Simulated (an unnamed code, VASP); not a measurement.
# Cross-check of SiGe between VASP and the unnamed code, part 2 of 2

Aim: how closely do two programs agree when they are given the same cell, functional and k mesh? The cell is taken from a series of runs on this material, whose earlier steps may have relaxed, scaled, displaced or heated it; both programs get it as it stands.

VASP 6.6.1 and the unnamed code.

So far: Set-up; the unnamed code: zone-centre phonons, PBE.

## Step 3: VASP: zone-centre phonons, PBE

Level of this step: PBE; plane waves and PAW (Si, Ge_d) (VASP).

The same cell, functional, mesh and smearing now go to VASP, with its own data sets.

Lines of VASP's logs that name or quote its potential files are left out.

Input file INCAR:

```
SYSTEM = SiGe
PREC = Accurate
ENCUT = 500
EDIFF = 1E-08
NELM = 120
ISMEAR = 1
SIGMA = 0.2
LREAL = .FALSE.
ALGO = Normal
GGA = PE
NBANDS = 15
LORBIT = 11
LWAVE = .FALSE.
LCHARG = .FALSE.
ISIF = 2
LDIPOL = .TRUE.
IDIPOL = 3
DIPOL = 0.5 0.5 0.402
LVHAR = .TRUE.
IBRION = 8
LASPH = .TRUE.
GGA_COMPAT = .FALSE.
NELMDL = -8
KPAR = 2
```

Input file POSCAR:

```
SiGe
1.0
    3.9412624906      0.0000000000      0.0000000000
   -1.9706312453      3.3791011055      0.0000000000
    0.0000000000      0.0000000000     24.9000000000
Si Ge
1 1
Direct
    0.3328530188      0.6657060375      0.4134214776
    0.6671469813      0.3342939625      0.3897913738
```

Input file KPOINTS:

```
Automatic mesh
0
Gamma
12 12 1
0 0 0
```

The projector-augmented-wave data sets are Si and Ge_d (PBE family, release 64).

Started as:

```sh
> mpirun -np 2 vasp_std
```

Numbers of over 12 decimals in the logs are rounded to 6 here.

What it wrote:

```text
[banner, memory and clock lines left out]
running    2 mpi-ranks, on    1 nodes
 distrk:  each k-point on    1 cores,    2 groups
 distr:  one band on    1 cores,    1 groups

 POSCAR found type information on POSCAR SiGe
 POSCAR found :  2 types and       2 ions
 LDA part: xc-table for (Slater+PW92), standard interpolation
 POSCAR, INCAR and KPOINTS ok, starting setup
 FFT: planning ... GRIDC
 FFT: planning ... GRID_SOFT
 FFT: planning ... GRID
 WAVECAR not read
 entering main loop
       N       E                     dE             d eps       ncg     rms          rms(c)
DAV:   1     0.833736968808E+02    0.83374E+02   -0.78364E+03  1562   0.949E+02
DAV:   2    -0.660030766488E+00   -0.84034E+02   -0.81493E+02  1559   0.198E+02
DAV:   3    -0.860713447541E+01   -0.79471E+01   -0.79189E+01  1692   0.732E+01
DAV:   4    -0.897869638788E+01   -0.37156E+00   -0.37134E+00  1825   0.200E+01
DAV:   5    -0.899774371645E+01   -0.19047E-01   -0.19047E-01  1942   0.375E+00
DAV:   6    -0.899805983001E+01   -0.31611E-03   -0.31611E-03  1929   0.498E-01
DAV:   7    -0.899807736573E+01   -0.17536E-04   -0.17536E-04  2088   0.104E-01
DAV:   8    -0.899807778596E+01   -0.42023E-06   -0.42007E-06  2085   0.155E-02    0.375E+00
DAV:   9    -0.885313964460E+01    0.14494E+00   -0.80798E-02  1724   0.194E+00    0.222E+00
DAV:  10    -0.876780337003E+01    0.85336E-01   -0.19051E-01  1787   0.293E+00    0.214E-01
DAV:  11    -0.876816931477E+01   -0.36594E-03   -0.19713E-02  1748   0.113E+00    0.150E-01
DAV:  12    -0.876701677429E+01    0.11525E-02   -0.12678E-03  2021   0.235E-01    0.979E-02
DAV:  13    -0.876575089598E+01    0.12659E-02   -0.54886E-04  1703   0.103E-01    0.316E-02
DAV:  14    -0.876530633152E+01    0.44456E-03   -0.34343E-04  1766   0.718E-02    0.308E-02
[...]
DAV:  21    -0.876651605284E+01   -0.42258E-04   -0.27243E-06  1598   0.384E-03    0.381E-04
DAV:  22    -0.876652129206E+01   -0.52392E-05   -0.65454E-08  1528   0.109E-03    0.200E-04
DAV:  23    -0.876652737451E+01   -0.60824E-05   -0.28572E-07  1263   0.106E-03    0.170E-04
DAV:  24    -0.876652764509E+01   -0.27059E-06   -0.14026E-09  1464   0.315E-04    0.404E-05
DAV:  25    -0.876652803214E+01   -0.38705E-06   -0.82783E-09  1238   0.260E-04    0.591E-05
DAV:  26    -0.876652804706E+01   -0.14923E-07    0.18284E-13  1429   0.126E-04    0.178E-05
DAV:  27    -0.876652805953E+01   -0.12463E-07   -0.21356E-12  1135   0.758E-05    0.782E-06
DAV:  28    -0.876652806398E+01   -0.44497E-08    0.98493E-11  1128   0.457E-05
   1 F= -.87665281E+01 E0= -.87660539E+01  d E =-.142257E-02
 Linear response reoptimize wavefunctions to high precision
DAV:   1    -0.876652806323E+01    0.74533E-09    0.13582E-10  1268   0.306E-05
DAV:   2    -0.876652806329E+01   -0.55479E-10    0.14018E-10  1254   0.196E-05
 Linear response DOF=           6
 Linear response progress:
  Degree of freedom:   1/  6
       N       E                     dE             d eps       ncg     rms          rms(c)
RMM:   1    -0.206533099157E-01   -0.20653E-01    0.41440E-03  4823   0.133E+00
RMM:   2    -0.177413859878E-01    0.29119E-02   -0.35159E-03  3793   0.458E-01    0.846E-02
RMM:   3    -0.178141759309E-01   -0.72790E-04    0.74079E-05  3938   0.156E-01    0.512E-02
RMM:   4    -0.179981781063E-01   -0.18400E-03   -0.55040E-05  4224   0.723E-02    0.470E-03
RMM:   5    -0.179853502116E-01    0.12828E-04   -0.70324E-06  4673   0.214E-02    0.330E-03
RMM:   6    -0.179734363314E-01    0.11914E-04   -0.82675E-07  4570   0.799E-03    0.112E-03
RMM:   7    -0.179736794957E-01   -0.24316E-06   -0.11989E-07  4352   0.335E-03    0.270E-04
RMM:   8    -0.179741266507E-01   -0.44715E-06   -0.80143E-08  5021   0.128E-03    0.904E-05
RMM:   9    -0.179743176487E-01   -0.19100E-06    0.18216E-08  4751   0.213E-04    0.311E-05
RMM:  10    -0.179743341525E-01   -0.16504E-07   -0.50997E-09  4810   0.788E-05    0.138E-05
RMM:  11    -0.179743521051E-01   -0.17953E-07   -0.10648E-08  4784   0.446E-05    0.846E-06
RMM:  12    -0.179743608760E-01   -0.87709E-08   -0.10694E-08  4792   0.255E-05    0.275E-06
 first order change of Fermi-energy   0.27289E-02
 force on displaced ion       1 direction 1 : -13.355   0.055  -0.002
 Linear response progress:
  Degree of freedom:   2/  6
       N       E                     dE             d eps       ncg     rms          rms(c)
RMM:   1    -0.201281379284E-01   -0.20128E-01    0.79536E-03  2748   0.135E+00
RMM:   2    -0.175748767397E-01    0.25533E-02   -0.32679E-03  2227   0.448E-01    0.845E-02
RMM:   3    -0.176699675253E-01   -0.95091E-04    0.12159E-04  2314   0.151E-01    0.510E-02
RMM:   4    -0.178710221009E-01   -0.20105E-03   -0.55476E-05  2435   0.717E-02    0.481E-03
RMM:   5    -0.178549306567E-01    0.16091E-04   -0.70221E-06  2707   0.201E-02    0.331E-03
RMM:   6    -0.178433546285E-01    0.11576E-04   -0.88076E-07  2661   0.734E-03    0.101E-03
RMM:   7    -0.178435764878E-01   -0.22186E-06   -0.10966E-07  2612   0.258E-03    0.227E-04
RMM:   8    -0.178441120008E-01   -0.53551E-06   -0.87882E-09  2809   0.892E-04    0.650E-05
RMM:   9    -0.178442829860E-01   -0.17099E-06    0.18168E-08  2641   0.258E-04    0.322E-05
RMM:  10    -0.178442859324E-01   -0.29464E-08    0.13267E-08  2728   0.105E-04    0.931E-06
 first order change of Fermi-energy  -0.11084E-02
[...]
RMM:  10    -0.249697055978E-01   -0.10349E-05   -0.58021E-07  2562   0.179E-03    0.250E-04
RMM:  11    -0.249680776580E-01    0.16279E-05   -0.38925E-07  2583   0.134E-03    0.141E-04
RMM:  12    -0.249655016818E-01    0.25760E-05   -0.11971E-07  2788   0.749E-04    0.758E-05
RMM:  13    -0.249645704833E-01    0.93120E-06   -0.13774E-08  2594   0.442E-04    0.436E-05
RMM:  14    -0.249639736431E-01    0.59684E-06   -0.66054E-09  2551   0.316E-04    0.164E-05
RMM:  15    -0.249640486251E-01   -0.74982E-07    0.22710E-09  2657   0.159E-04    0.147E-05
RMM:  16    -0.249642793020E-01   -0.23068E-06    0.91221E-09  2696   0.129E-04    0.741E-06
RMM:  17    -0.249644142892E-01   -0.13499E-06    0.59992E-09  2659   0.495E-05    0.489E-06
RMM:  18    -0.249648139430E-01   -0.39965E-06    0.75404E-09  2764   0.535E-05    0.235E-06
RMM:  19    -0.249648614404E-01   -0.47497E-07    0.89736E-10  2615   0.297E-05    0.141E-06
RMM:  20    -0.249649681715E-01   -0.10673E-06    0.20482E-09  2768   0.230E-05    0.601E-07
RMM:  21    -0.249649735449E-01   -0.53734E-08   -0.19004E-09  2478   0.114E-05    0.335E-07
 first order change of Fermi-energy  -0.24240E+00
 force on displaced ion       1 direction 3 :   0.000   0.052  -1.783
 Linear response progress:
  Degree of freedom:   4/  6
       N       E                     dE             d eps       ncg     rms          rms(c)
RMM:   1    -0.186848716209E+00   -0.18685E+00    0.73525E+00  2590   0.562E+01
RMM:   2    -0.194825340975E+00   -0.79766E-02   -0.16550E-02  4131   0.964E-01    0.927E-02
RMM:   3    -0.194965554521E+00   -0.14021E-03   -0.11942E-03  4263   0.305E-01    0.539E-02
RMM:   4    -0.195019288354E+00   -0.53734E-04   -0.14337E-04  4433   0.119E-01    0.523E-03
RMM:   5    -0.195022078344E+00   -0.27900E-05   -0.22449E-05  4701   0.475E-02    0.258E-03
RMM:   6    -0.195016266046E+00    0.58123E-05   -0.27825E-06  4697   0.189E-02    0.662E-04
RMM:   7    -0.195016688944E+00   -0.42290E-06   -0.57254E-07  4837   0.810E-03    0.309E-04
RMM:   8    -0.195017993053E+00   -0.13041E-05   -0.11960E-07  4824   0.342E-03    0.145E-04
RMM:   9    -0.195018481556E+00   -0.48850E-06   -0.78537E-08  4820   0.153E-03    0.488E-05
RMM:  10    -0.195018312928E+00    0.16863E-06   -0.53658E-08  4806   0.735E-04    0.225E-05
RMM:  11    -0.195018325761E+00   -0.12832E-07   -0.83612E-08  4909   0.347E-04    0.113E-05
RMM:  12    -0.195018397643E+00   -0.71883E-07   -0.90705E-08  4855   0.178E-04    0.604E-06
RMM:  13    -0.195018400963E+00   -0.33198E-08   -0.66998E-08  4898   0.100E-04    0.284E-06
 first order change of Fermi-energy  -0.27312E-02
 force on displaced ion       2 direction 1 : -13.383   0.057  -0.003
 Linear response progress:
  Degree of freedom:   5/  6
       N       E                     dE             d eps       ncg     rms          rms(c)
RMM:   1    -0.186698577904E+00   -0.18670E+00    0.74066E+00  1505   0.563E+01
RMM:   2    -0.194600851151E+00   -0.79023E-02   -0.16537E-02  2407   0.962E-01    0.925E-02
RMM:   3    -0.194747390555E+00   -0.14654E-03   -0.11843E-03  2495   0.305E-01    0.539E-02
RMM:   4    -0.194815019034E+00   -0.67628E-04   -0.14842E-04  2556   0.119E-01    0.489E-03
RMM:   5    -0.194815221083E+00   -0.20205E-06   -0.23277E-05  2710   0.463E-02    0.252E-03
RMM:   6    -0.194809260824E+00    0.59603E-05   -0.30036E-06  2755   0.180E-02    0.517E-04
RMM:   7    -0.194810736067E+00   -0.14752E-05   -0.58384E-07  2825   0.736E-03    0.290E-04
RMM:   8    -0.194811719372E+00   -0.98331E-06   -0.74162E-08  2806   0.304E-03    0.134E-04
RMM:   9    -0.194812222945E+00   -0.50357E-06   -0.87386E-09  2760   0.134E-03    0.440E-05
RMM:  10    -0.194811973616E+00    0.24933E-06    0.91858E-10  2769   0.653E-04    0.244E-05
RMM:  11    -0.194812062225E+00   -0.88609E-07   -0.19323E-09  2863   0.301E-04    0.917E-06
RMM:  12    -0.194812121141E+00   -0.58915E-07    0.65120E-10  2706   0.155E-04    0.397E-06
RMM:  13    -0.194812117967E+00    0.31738E-08   -0.11146E-08  2965   0.899E-05    0.357E-06
 first order change of Fermi-energy   0.10434E-02
 force on displaced ion       2 direction 2 :  -0.000 -13.285   0.045
 Linear response progress:
  Degree of freedom:   6/  6
       N       E                     dE             d eps       ncg     rms          rms(c)
RMM:   1    -0.198337800240E+00   -0.19834E+00    0.95393E+00  1510   0.650E+01
RMM:   2    -0.206765417809E+00   -0.84276E-02   -0.14931E-02  2654   0.924E-01    0.256E-01
RMM:   3    -0.198215471781E+00    0.85499E-02   -0.11056E-02  2372   0.648E-01    0.754E-02
RMM:   4    -0.197891854357E+00    0.32362E-03   -0.82937E-04  2436   0.312E-01    0.465E-02
RMM:   5    -0.197929798765E+00   -0.37944E-04   -0.30947E-04  2687   0.153E-01    0.219E-02
RMM:   6    -0.198180498079E+00   -0.25070E-03   -0.67470E-05  2472   0.704E-02    0.118E-02
RMM:   7    -0.198346956124E+00   -0.16646E-03   -0.24033E-05  2716   0.309E-02    0.510E-03
RMM:   8    -0.198422847918E+00   -0.75892E-04   -0.14063E-05  2702   0.142E-02    0.286E-03
RMM:   9    -0.198450122634E+00   -0.27275E-04   -0.13203E-05  2781   0.933E-03    0.145E-03
RMM:  10    -0.198464196368E+00   -0.14074E-04   -0.76597E-06  2534   0.873E-03    0.742E-04
RMM:  11    -0.198455458926E+00    0.87374E-05   -0.25707E-06  2569   0.546E-03    0.435E-04
RMM:  12    -0.198449222025E+00    0.62369E-05   -0.37496E-07  2601   0.193E-03    0.260E-04
RMM:  13    -0.198444639889E+00    0.45821E-05   -0.26317E-07  2571   0.309E-03    0.165E-04
RMM:  14    -0.198442836770E+00    0.18031E-05    0.19906E-08  2564   0.129E-03    0.588E-05
RMM:  15    -0.198441943785E+00    0.89298E-06   -0.56081E-09  2778   0.459E-04    0.269E-05
RMM:  16    -0.198442048096E+00   -0.10431E-06    0.61335E-09  2712   0.159E-04    0.127E-05
RMM:  17    -0.198442244408E+00   -0.19631E-06   -0.20209E-09  2674   0.154E-04    0.136E-05
RMM:  18    -0.198442741078E+00   -0.49667E-06   -0.21021E-09  2823   0.850E-05    0.568E-06
RMM:  19    -0.198443278804E+00   -0.53773E-06   -0.16404E-09  2803   0.667E-05    0.401E-06
RMM:  20    -0.198443545481E+00   -0.26668E-06   -0.15459E-09  2804   0.506E-05    0.157E-06
RMM:  21    -0.198443619442E+00   -0.73961E-07   -0.72127E-09  2811   0.390E-05    0.670E-07
RMM:  22    -0.198443634033E+00   -0.14591E-07    0.34622E-09  2685   0.350E-05    0.431E-07
RMM:  23    -0.198443640003E+00   -0.59697E-08   -0.50201E-09  2698   0.338E-05    0.206E-07
 first order change of Fermi-energy   0.42288E+00
 force on displaced ion       2 direction 3 :  -0.000   0.037  -6.729
 Linear response finished
```

OUTCAR, selected parts (step 3):

```text
ion  position               nearest neighbor table
   1  0.333  0.666  0.413-   2 2.33   2 2.34   2 2.34
   2  0.667  0.334  0.390-   1 2.33   1 2.34   1 2.34

  LATTYP: Found a base centered orthorhombic cell.
 ALAT       =     3.9412624906
 B/A-ratio  =     1.7147302995
 C/A-ratio  =     6.3177725562

 Subroutine GETGRP returns: Found  2 space group operations
 (whereof  2 operations were pure point group operations)

The static configuration has the point symmetry C_1h.

 Found     43 irreducible k-points:

   k-points           NKPTS =     43   k-points in BZ     NKDIM =     43   number of bands    NBANDS=     15

   dimension x,y,z NGX =    30 NGY =   30 NGZ =  192
   dimension x,y,z NGXF=    60 NGYF=   60 NGZF=  384

   ENCUT  =  500.0 eV  36.75 Ry    6.06 a.u.   7.19  7.13 45.40*2*pi/ulx,y,z

   NELECT =      18.0000    total number of electrons

 k-points in reciprocal lattice and weights: Automatic mesh
   0.00000000  0.00000000  0.00000000       0.007
   0.08333333 -0.00000000  0.00000000       0.028
   0.16666667 -0.00000000  0.00000000       0.028
   0.25000000 -0.00000000  0.00000000       0.028
   0.33333333  0.00000000  0.00000000       0.028
   0.41666667  0.00000000  0.00000000       0.028
   0.50000000 -0.00000000  0.00000000       0.014
   0.00000000  0.08333333  0.00000000       0.014
   0.08333333  0.08333333  0.00000000       0.028
[...]
0.16666667  0.41666667  0.00000000       0.014
   0.00000000  0.50000000  0.00000000       0.007

 dipolmoment           0.000000      0.000000      0.007448 electrons x Angstroem

 average (electrostatic) potential at core
       1 -92.8300       2 -82.2711

  Total        0.1227961      0.4638881     -0.0209974      0.0000000      0.0003165      0.0000000
  in kB        0.5932793      2.2412376     -0.1014471      0.0000000      0.0015292      0.0000000
  external PRESSURE =       0.9110233 kB  Pullay stress =       0.0000000 kB

  energy-cutoff  :      500.00
  volume of cell :      331.62
      direct lattice vectors                 reciprocal lattice vectors
     3.941262491  0.000000000  0.000000000     0.253725805  0.147968346  0.000000000
    -1.970631245  3.379101106  0.000000000     0.000000000  0.295936691  0.000000000
     0.000000000  0.000000000 24.900000000     0.000000000  0.000000000  0.040160643

 POSITION                                       TOTAL-FORCE (eV/Angst)
 -----------------------------------------------------------------------------------
      0.00000      2.24949     10.29419         0.000000      0.000625     -0.008451
      1.97063      1.12961      9.70581         0.000000     -0.000625      0.008451
 -----------------------------------------------------------------------------------
    total drift:                               -0.000001      0.000169      0.002351

 Eigenvectors and eigenvalues of the dynamical matrix
 ----------------------------------------------------

   1 f  =   12.699040 THz    79.790424 2PiTHz  423.594391 cm-1    52.518987 meV
             X         Y         Z           dx          dy          dz
      0.000000  2.249488 10.294195     0.848920   -0.000000    0.000000
      1.970631  1.129613  9.705805    -0.528521    0.000000   -0.000000

   2 f  =   12.666827 THz    79.588020 2PiTHz  422.519863 cm-1    52.385763 meV
             X         Y         Z           dx          dy          dz
      0.000000  2.249488 10.294195    -0.000000   -0.849282    0.003974
      1.970631  1.129613  9.705805     0.000000    0.527919   -0.002637

   3 f  =    6.510998 THz    40.909805 2PiTHz  217.183504 cm-1    26.927311 meV
             X         Y         Z           dx          dy          dz
      0.000000  2.249488 10.294195     0.000000    0.003713    0.650768
      1.970631  1.129613  9.705805     0.000000   -0.002718   -0.759262

   4 f/i=    0.002923 THz     0.018363 2PiTHz    0.097488 cm-1     0.012087 meV
             X         Y         Z           dx          dy          dz
      0.000000  2.249488 10.294195    -0.000000    0.527924   -0.000610
      1.970631  1.129613  9.705805    -0.000000    0.849291   -0.000982

   5 f/i=    0.005985 THz     0.037606 2PiTHz    0.199643 cm-1     0.024753 meV
             X         Y         Z           dx          dy          dz
      0.000000  2.249488 10.294195     0.528521    0.000000   -0.000000
      1.970631  1.129613  9.705805     0.848920    0.000000   -0.000000

   6 f/i=    2.055555 THz    12.915434 2PiTHz   68.565941 cm-1     8.501089 meV
             X         Y         Z           dx          dy          dz
      0.000000  2.249488 10.294195    -0.000000    0.001686    0.759266
      1.970631  1.129613  9.705805    -0.000000    0.000249    0.650779

 ELASTIC MODULI CONTR FROM IONIC RELAXATION (kBar)
 Direction    XX          YY          ZZ          XY          YZ          ZX
 --------------------------------------------------------------------------------
 XX        -858.1500   -812.4619   -809.9187     -0.0000    -19.3637     -0.0000
 YY        -812.4619   -866.9576   -812.6425     -0.0000     20.6846     -0.0000
 ZZ        -809.9187   -812.6425   -785.8984     -0.0000      0.0232     -0.0000
 XY          -0.0000     -0.0000     -0.0000    -21.5050      0.0000    -22.0324
 YZ         -19.3637     20.6846      0.0232      0.0000    -16.0107      0.0000
 ZX          -0.0000     -0.0000     -0.0000    -22.0324      0.0000    -22.5726
 --------------------------------------------------------------------------------

 vacuum level on the upper side and lower side of the slab         1.321         1.219
```

The gap is read on the k-mesh alone, so it is an upper bound where the band edges lie off the mesh. Energies printed during the response cycles are not total energies of the cell. The gap is under twice the smearing width, so the edge states are partly filled and the run can't tell a small gap from a semimetal. Methfessel-Paxton smearing is not meant for a cell with a gap.

## Step 4: Differences

Known differences besides the potentials themselves: the unnamed code cuts the interaction across the vacuum, VASP repeats the sheet with a dipole correction (LDIPOL); the cutoff is 420 eV in the unnamed code and 500 eV in VASP. Total energies have different zeros and are not compared.

Compared:

| quantity | unnamed code | VASP | difference |
| --- | --- | --- | --- |
| frequency 1 of the sorted lists (cm⁻¹) | 0.0 | -68.6 | +68.6 |

That frequency is where the two lists differ most. Here are all the zone-centre modes by rising frequency (cm⁻¹; imaginary ones negative). Three are rigid translations and should lie at zero:

| program | modes |
| --- | --- |
| unnamed code | 0.0, 0.0, 0.0, 197.3, 421.4, 423.6 |
| VASP | -68.6, -0.2, -0.1, 217.2, 422.5, 423.6 |

Not compared: the zone-centre modes one by one (VASP has an acoustic mode far from zero). Where the cell holds vacuum, a pressure given here is an average over it and none of the material.

## Step 5: Results

| Property | Result |
| --- | --- |
| difference in frequency 1 of the sorted lists (zone-centre phonons, PBE) | 69 cm⁻¹ |

**Reading.** The difference in frequency 1 of the sorted lists is 69 cm⁻¹ (zone-centre phonons, PBE). What causes the difference of the zone-centre phonons, PBE pair stays open here. Such differences can come from data sets, numerical settings and the points named under the comparisons, not from the functional's error against experiment.

## Rerun: the dipole correction in a response run

The input of VASP's phonon run in step 3 combines linear response (IBRION = 8) with the dipole correction (LDIPOL). VASP doesn't warn of that, but in this version the combination can spoil the modes that move atoms along the normal. The modes show it: a free slab can be moved in any direction at no cost, so three of them must be zero, yet only two lie within 10 cm⁻¹ of zero.

The rerun leaves the dipole correction out. Changes to INCAR:

```diff
-LDIPOL = .TRUE.
-IDIPOL = 3
-DIPOL = 0.5 0.5 0.402
-LVHAR = .TRUE.
-KPAR = 2
+KPAR = 4
```

KPAR shares the k points among the ranks. Before and after:

| run | LDIPOL |
| --- | --- |
| first run | on |
| rerun | off |
| finite displacements | on |

The modes in cm⁻¹, with imaginary ones negative and each column sorted, so that a row need not be the same vibration throughout:

| no. | first run | rerun | finite displacements | unnamed code, unchanged |
| --- | --- | --- | --- | --- |
| 1 | -68.6 | -1.2 | -0.7 | 0.0 |
| 2 | -0.2 | -0.2 | -0.1 | 0.0 |
| 3 | -0.1 | -0.1 | -0.1 | 0.0 |
| 4 | 217.2 | 196.6 | 196.9 | 197.3 |
| 5 | 422.5 | 422.5 | 420.4 | 421.4 |
| 6 | 423.6 | 423.6 | 422.5 | 423.6 |

Finite displacements (IBRION = 6) are an independent check, and do work with the dipole correction. Row by row, the rerun and that check differ by at most 2.2 cm⁻¹. Differences are taken before rounding. The first run was on 2 MPI ranks of Intel Xeon Platinum 8559C (Emerald Rapids), shared host. The new runs used another build of VASP 6.6.1, on 4 MPI ranks of AMD EPYC (Zen 4) in a virtual machine, shared host.

Row by row, the first run and the rerun differ most at no. 1 (-68.6 against -1.2 cm⁻¹) and no. 4 (217.2 against 196.6 cm⁻¹). Row by row, the rerun and the unnamed code differ by at most 1.3 cm⁻¹. The new values replace the first ones. The other numbers above are still those of the first settings.

[Lines on the potential files, build, host, timing and source positions are cut from VASP's logs without a mark.]

[Logs are printed without paths, hosts, clocks, repeated set-up lines and the standing remarks that a program may print on its own settings, such as how far it seeks lower states.]

[Hosts, paths, dates, database ids (printed as entryN), source tags and the programs' standing remarks are cut or masked in the printed files.]

[VASP runs that did not converge can be left out without a line of their own.]
